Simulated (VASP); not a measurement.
# Tm2I3 (Pm-3m) in VASP: a series of runs, part 3 of 3

VASP 6.6.1. The steps go on from the part before.

## (4) Single point, PBE

This run uses another cell than the first one, of 41.38 Å³/atom.

INCAR

```
PREC = Accurate
ENCUT = 500
EDIFF = 1E-6
ISMEAR = 0
SIGMA = 0.1
LREAL = False
LASPH = True
NELM = 200
ALGO = Normal
ISIF = 2
LWAVE = False
LCHARG = False
GGA = PE
NBANDS = 28
GGA_COMPAT = False
LMAXMIX = 6
```

KPOINTS

```
regular mesh
0
Gamma
  8 8 8
```

POSCAR

```
Tm2I3
1.0
    5.9145395769      0.0000000000      0.0000000000
    0.0000000000      5.9145395769      0.0000000000
    0.0000000000      0.0000000000      5.9145395769
Tm I
2 3
Direct
    0.5000000000      0.5000000000      0.5000000000
    0.0000000000      0.0000000000      0.0000000000
    0.5000000000      0.0000000000      0.0000000000
    0.0000000000      0.5000000000      0.0000000000
    0.0000000000      0.0000000000      0.5000000000
```

Potentials or basis: VASP PAW PBE potentials, release 64 (Tm_3, I), 4f in core.

Command:

```sh
$ cat potpaw_PBE.64/Tm_3/POTCAR potpaw_PBE.64/I/POTCAR > POTCAR
$ mpirun -np 1 vasp_std > vasp.out
```

OUTCAR:

```text
PREC = Accurate
   ENCUT = 500
   EDIFF = 1E-6
   ISMEAR = 0
   LREAL = False
   LASPH = True
   NELM = 200
   ISIF = 2
   GGA = PE

 ion  position               nearest neighbor table
   1  0.500  0.500  0.500-
   2  0.000  0.000  0.000-   3 2.96   4 2.96   5 2.96   5 2.96   4 2.96   3 2.96
   3  0.500  0.000  0.000-   2 2.96   2 2.96
   4  0.000  0.500  0.000-   2 2.96   2 2.96
   5  0.000  0.000  0.500-   2 2.96   2 2.96

  LATTYP: Found a simple cubic cell.
 ALAT       =     5.9145395769

  Lattice vectors:

 A1 = (   5.9145395769,   0.0000000000,   0.0000000000)
 A2 = (   0.0000000000,   5.9145395769,   0.0000000000)
 A3 = (   0.0000000000,   0.0000000000,   5.9145395769)

Analysis of symmetry for initial positions (statically):
=====================================================================
 Subroutine PRICEL returns:
 Original cell was already a primitive cell.

 Routine SETGRP: Setting up the symmetry group for a
 simple cubic supercell.

 Subroutine GETGRP returns: Found 48 space group operations
[... 172 lines left out ...]
 E-fermi :   4.3744     XC(G=0):  -8.2901

 val. band max:        4.3505019389   @ k =   0.2500   0.1250   0.0000
 cond. band min:       4.3786333284   @ k =   0.1250   0.0000   0.0000
 fundamental gap:      0.0281313895
 Fermi energy:         4.3743873208

 k-point     1 :       0.0000    0.0000    0.0000
  band No.  band energies     occupation
      1     -24.1206      2.00000
      2     -24.1206      2.00000
      3     -24.1206      2.00000
      4     -22.9765      2.00000
      5     -22.9765      2.00000
      6     -22.9765      2.00000
[... 733 lines left out ...]
     27       5.9195      0.00000
     28       6.1472      0.00000

 [... further k-points ...]

------------------------ aborting loop because EDIFF is reached ----------------------------------------

  FORCE on cell =-STRESS in cart. coord.  units (eV):
  Direction    XX          YY          ZZ          XY          YZ          ZX
  --------------------------------------------------------------------------------------
  -------------------------------------------------------------------------------------
  Total        0.1574114      0.1574114      0.1574114     -0.0000000     -0.0000000      0.0000000
  in kB        1.2189444      1.2189444      1.2189444     -0.0000000     -0.0000000      0.0000000
  external PRESSURE =       1.2189444 kB  Pullay stress =       0.0000000 kB

 VOLUME and BASIS-vectors are now :
 -----------------------------------------------------------------------------
  energy-cutoff  :      500.00
  volume of cell :      206.90
      direct lattice vectors                 reciprocal lattice vectors
     5.914539577  0.000000000  0.000000000     0.169074868  0.000000000  0.000000000
     0.000000000  5.914539577  0.000000000     0.000000000  0.169074868  0.000000000
     0.000000000  0.000000000  5.914539577     0.000000000  0.000000000  0.169074868

 POSITION                                       TOTAL-FORCE (eV/Angst)
 -----------------------------------------------------------------------------------
      2.95727      2.95727      2.95727         0.000000      0.000000      0.000000
      0.00000      0.00000      0.00000         0.000000      0.000000      0.000000
      2.95727      0.00000      0.00000         0.000000      0.000000      0.000000
      0.00000      2.95727      0.00000         0.000000      0.000000      0.000000
      0.00000      0.00000      2.95727         0.000000      0.000000      0.000000
 -----------------------------------------------------------------------------------
    total drift:                                0.000000     -0.000000      0.000000

  FREE ENERGIE OF THE ION-ELECTRON SYSTEM (eV)
  ---------------------------------------------------
  free  energy   TOTEN  =       -15.4866513532 eV

  energy  without entropy=      -15.4654801903  energy(sigma->0) =      -15.47606577
```

OSZICAR:

```text
N       E                     dE             d eps       ncg     rms          rms(c)
DAV:   1     0.297979721844E+03    0.29798E+03   -0.14605E+04  2000   0.113E+03
DAV:   2     0.290983151082E+02   -0.26888E+03   -0.26004E+03  2300   0.375E+02
DAV:   3    -0.130447912958E+02   -0.42143E+02   -0.40516E+02  2960   0.948E+01
DAV:   4    -0.159354061429E+02   -0.28906E+01   -0.28632E+01  3048   0.274E+01
[... 10 lines left out ...]
DAV:  15    -0.154866632724E+02    0.15709E-04   -0.14361E-05  2864   0.223E-02    0.510E-02
DAV:  16    -0.154866578423E+02    0.54302E-05   -0.68941E-06  2824   0.141E-02    0.234E-02
DAV:  17    -0.154866528693E+02    0.49729E-05   -0.50514E-06  2252   0.110E-02    0.133E-02
DAV:  18    -0.154866516357E+02    0.12336E-05   -0.11900E-05  2944   0.137E-02    0.518E-03
DAV:  19    -0.154866513532E+02    0.28255E-06   -0.10948E-06  1572   0.516E-03
   1 F= -.15486651E+02 E0= -.15476066E+02  d E =-.211712E-01
```

stdout:

```text
POSCAR found type information on POSCAR TmI
 POSCAR found :  2 types and       5 ions
 scaLAPACK will be used
 LDA part: xc-table for (Slater+PW92), standard interpolation
 POSCAR, INCAR and KPOINTS ok, starting setup
 FFT: planning ... GRIDC
 FFT: planning ... GRID_SOFT
 FFT: planning ... GRID
 WAVECAR not read
 entering main loop
```

It took 2.9 min on 1 thread of Intel Xeon 6975P-C (Granite Rapids), shared host; peak memory 0.39 GiB.

What came out:

```
Free energy            : -15.4867 eV
Pressure               : 0.1 GPa
Band gap on the k mesh : zero (an odd number of electrons rules out a gap without spin polarisation)
```

Caveat: spin-orbit coupling is left out, which moves the levels of the heavy elements; the 4f electrons are frozen in the core, so they carry no moment and show no levels; an odd number of electrons without spin polarisation forces a metal; a magnetic or distorted state may lie lower; the run has no spin polarisation. Spin polarisation is off, so any magnetic state and its effect on volume and gap are missing.

## (5) Relaxation of cell and atoms, PBE

This run uses another cell than the first one, of 41.38 Å³/atom.

INCAR

```
ALGO     = Normal         # electronic algorithm
EDIFF    = 1E-7           # SCF threshold, eV
EDIFFG   = -0.01          # ionic threshold
ENCUT    = 500            # plane-wave cutoff, eV
GGA      = PE             # functional
GGA_COMPAT= F            
IBRION   = 2              # ionic algorithm
ISIF     = 3              # what is computed and relaxed
ISMEAR   = 0              # smearing method
LASPH    = T              # aspherical terms in the spheres
LCHARG   = F              # write CHGCAR
LMAXMIX  = 6              # l up to which the mixer works
LREAL    = F              # projectors in reciprocal space
LWAVE    = F              # write WAVECAR
NELM     = 200            # most SCF steps
NELMIN   = 4            
NSW      = 100            # ionic steps
PREC     = Accurate       # precision mode
SIGMA    = 0.1            # smearing width, eV
```

KPOINTS

```
k-points
0
Gamma
  6 6 6
```

POSCAR is that of step 4.

Command:

```sh
$ cat potpaw_PBE.64/Tm_3/POTCAR potpaw_PBE.64/I/POTCAR > POTCAR
$ mpirun -np 1 vasp_std > vasp.out
```

Run time: 3.7 min. Hardware: 1 thread of Intel Xeon 6975P-C (Granite Rapids), shared host; peak memory 0.38 GiB.

It converged, with:

| Item | Value |
| --- | --- |
| Free energy | -15.4875 eV |
| Relaxed volume | 41.57 Å³/atom |
| Relaxed cell | a = 5.924 Å, b = 5.924 Å, c = 5.924 Å, α = 90.00°, β = 90.00°, γ = 90.00° |
| Space group after relaxing (to 0.1 Å) | Pm-3m (No. 221) |
| Energy gained by relaxing | 0.1 meV/atom |
| Ionic steps | 2 |
| Pressure after relaxing | 0.0 GPa |

The path:
```csv
step,energy change (eV),largest force (eV/Å),pressure (GPa),volume (Å³)
1,0.0000,0.0000,0.12,206.90
2,-0.0004,0.0000,0.01,207.87
```

Final structure:
```
CELL_PARAMETERS angstrom
5.92374 0.00000 0.00000
0.00000 5.92374 0.00000
0.00000 0.00000 5.92374
ATOMIC_POSITIONS crystal
Tm 0.50000 0.50000 0.50000
Tm 0.00000 0.00000 0.00000
I 0.50000 0.00000 0.00000
I 0.00000 0.50000 0.00000
I 0.00000 0.00000 0.50000
```

Levels at points of the mesh, in eV from the Fermi level:
```csv
k point,band 17,band 18,band 19,band 20,band 21,band 22
"(0.00, 0.00, 0.00)",-3.50,-3.50,-2.04,-0.55,-0.55,-0.55
"(0.50, 0.00, 0.00)",-3.64,-3.64,-0.50,-0.22,0.29,0.61
"(0.50, 0.50, 0.00)",-4.35,-3.08,-0.74,0.41,0.49,0.87
"(0.50, 0.50, 0.50)",-3.04,-3.04,-1.82,0.22,0.22,0.22
```

Caveat: the highest band isn't always empty, so the run may have too few bands; spin-orbit coupling is left out, which moves the levels of the heavy elements; the 4f electrons are frozen in the core, so they carry no moment and show no levels; the run has no spin polarisation. Spin polarisation is off, so any magnetic state and its effect on volume and gap are missing.

## (6) Relaxation of cell and atoms, PBE

INCAR

```
ALGO = Normal ; EDIFF = 1E-7
EDIFFG = -0.01 ; ENCUT = 500
GGA = PE ; GGA_COMPAT = False
IBRION = 2 ; ISIF = 3
ISMEAR = 0 ; LASPH = True
LCHARG = False ; LMAXMIX = 6
LREAL = False ; LWAVE = False
NELM = 200 ; NELMIN = 4
NSW = 100 ; PREC = Accurate
SIGMA = 0.1
```

KPOINTS

```
k-points
0
Gamma
  8 8 8
```

POSCAR: that of step 5 with these lines changed.

```diff
@@ -2,5 +2,5 @@
 1.0
-    5.9145395769      0.0000000000      0.0000000000
-    0.0000000000      5.9145395769      0.0000000000
-    0.0000000000      0.0000000000      5.9145395769
+    5.6968726300      0.0000000000      0.0000000000
+    0.0000000000      5.6968726300      0.0000000000
+    0.0000000000      0.0000000000      5.6968726300
 Tm I
```

Potentials or basis: VASP PAW PBE potentials, release 64 (Tm_3, I), 4f in core.

Command:

```sh
$ cat potpaw_PBE.64/Tm_3/POTCAR potpaw_PBE.64/I/POTCAR > POTCAR
$ mpirun -np 1 vasp_std > vasp.out
```

Run time: 7.7 min. Hardware: 1 thread of Intel Xeon 6975P-C (Granite Rapids), shared host; peak memory 0.35 GiB.

Results (log left out):

```yaml
Free_energy: -15.4856 eV
Relaxed_volume: 41.56 Å³/atom
Relaxed_cell: a = 5.923 Å, b = 5.923 Å, c = 5.923 Å, α = 90.00°, β = 90.00°, γ = 90.00°
Space_group_after_relaxing_to_0.1_Å: Pm-3m (No. 221)
Energy_gained_by_relaxing: 49.3 meV/atom
Ionic_steps: 3
Pressure_after_relaxing: 0.0 GPa
```

Step by step:
```tsv
step	energy change (eV)	largest force (eV/Å)	pressure (GPa)	volume (Å³)
1	0.0000	0.0000	3.84	184.89
2	-0.2454	0.0000	-0.20	209.61
3	-0.2464	0.0000	0.01	207.82
```

Final structure:
```cif
data_structure
_symmetry_space_group_name_H-M 'P 1'
_symmetry_Int_Tables_number 1
_cell_length_a 5.9233
_cell_length_b 5.9233
_cell_length_c 5.9233
_cell_angle_alpha 90.000
_cell_angle_beta 90.000
_cell_angle_gamma 90.000
_cell_volume 207.82
loop_
_atom_site_label
_atom_site_type_symbol
_atom_site_fract_x
_atom_site_fract_y
_atom_site_fract_z
_atom_site_occupancy
Tm1 Tm 0.50000 0.50000 0.50000 1
Tm2 Tm 0.00000 0.00000 0.00000 1
I1 I 0.50000 0.00000 0.00000 1
I2 I 0.00000 0.50000 0.00000 1
I3 I 0.00000 0.00000 0.50000 1
```

Levels at points of the mesh, in eV from the Fermi level:
```tsv
k point	band 17	band 18	band 19	band 20	band 21	band 22
(0.00, 0.00, 0.00)	-3.53	-3.53	-2.08	-0.59	-0.59	-0.59
(0.50, 0.00, 0.00)	-3.68	-3.68	-0.54	-0.25	0.26	0.57
(0.50, 0.50, 0.00)	-4.38	-3.12	-0.77	0.38	0.46	0.83
(0.50, 0.50, 0.50)	-3.07	-3.07	-1.85	0.19	0.19	0.19
```

Caveat: the highest band isn't always empty, so the run may have too few bands; spin-orbit coupling is left out, which moves the levels of the heavy elements; the 4f electrons are frozen in the core, so they carry no moment and show no levels; the run has no spin polarisation. Spin polarisation is off, so any magnetic state and its effect on volume and gap are missing.

## (7) Summary

| task | cell | k mesh | gap on the mesh (eV) | pressure (GPa) | relaxed volume (Å³/atom) |
| --- | --- | --- | --- | --- | --- |
| single point | a = 5.697 Å, 5 atoms | 4 × 4 × 4 | none | 4.0 | - |
| single point | a = 5.915 Å, 5 atoms | 6 × 6 × 6 | none | 0.1 | - |
| single point | a = 5.915 Å, 5 atoms | 8 × 8 × 8 | none | 0.1 | - |
| relaxation of cell and atoms | relaxed from a = 5.915 Å, 5 atoms | 6 × 6 × 6 | - | 0.0 | 41.57 |
| relaxation of cell and atoms | relaxed from a = 5.697 Å, 5 atoms | 8 × 8 × 8 | - | 0.0 | 41.56 |

Alike in all rows: level PBE; potentials or basis VASP PAW PBE potentials, release 64 (Tm_3, I), 4f in core; no spin polarisation; cutoff (eV) 500; smearing gaussian 0.1 eV.

Caveats: spin-orbit coupling is left out, which moves the levels of the heavy elements; the 4f electrons are frozen in the core, so they carry no moment and show no levels; the run has no spin polarisation; an odd number of electrons without spin polarisation forces a metal (at least some runs); a magnetic or distorted state may lie lower (at least some runs); the highest band isn't always empty, so the run may have too few bands (at least some runs); the cell stands under pressure (at least some runs).

Absolute energies hang on the potentials; compare differences alone.

The gap in the log of VASP goes by the Fermi energy; the results here count the filled bands.

A closer look at the VASP input:

The output of one of the VASP runs behind these results (Tm2I3, PBE, 8×8×8 mesh) holds a warning:

```
Your highest band is occupied at some k-points! Unless you are
performing a calculation for an insulator or semiconductor, without
unoccupied bands, you have included TOO FEW BANDS!! Please increase
the parameter NBANDS in file INCAR to ensure that the highest band
is unoccupied at all k-points. It is always recommended to include
a few unoccupied bands to accelerate the convergence of
molecular-dynamics runs (even for insulators or semiconductors),
since the presence of unoccupied bands improves wavefunction
prediction and helps to suppress 'band-crossings'.
```

With 23 bands the highest one wasn't always empty. A run without an empty band can't tell whether further states should be occupied, and if they should, its results are off.

So the calculation was run again with this line in the INCAR, and nothing else changed:

```
NBANDS = 33
```

The warning no longer appears.

|  | first run | second run |
| --- | --- | --- |
| energy per atom, σ → 0 (eV) | -3.0950 | -3.0952 |
| relaxed volume per atom (Å³) | 41.56 | 41.56 |
| relaxed length of the first cell vector (Å) | 5.923 | 5.923 |

Here the values hardly move, which could only be known by checking.

Both runs used VASP 6.6.1, the later one in a build with local bug fixes. The second took 7.2 min on one core of an Intel Xeon Platinum 8375C, on a shared host.
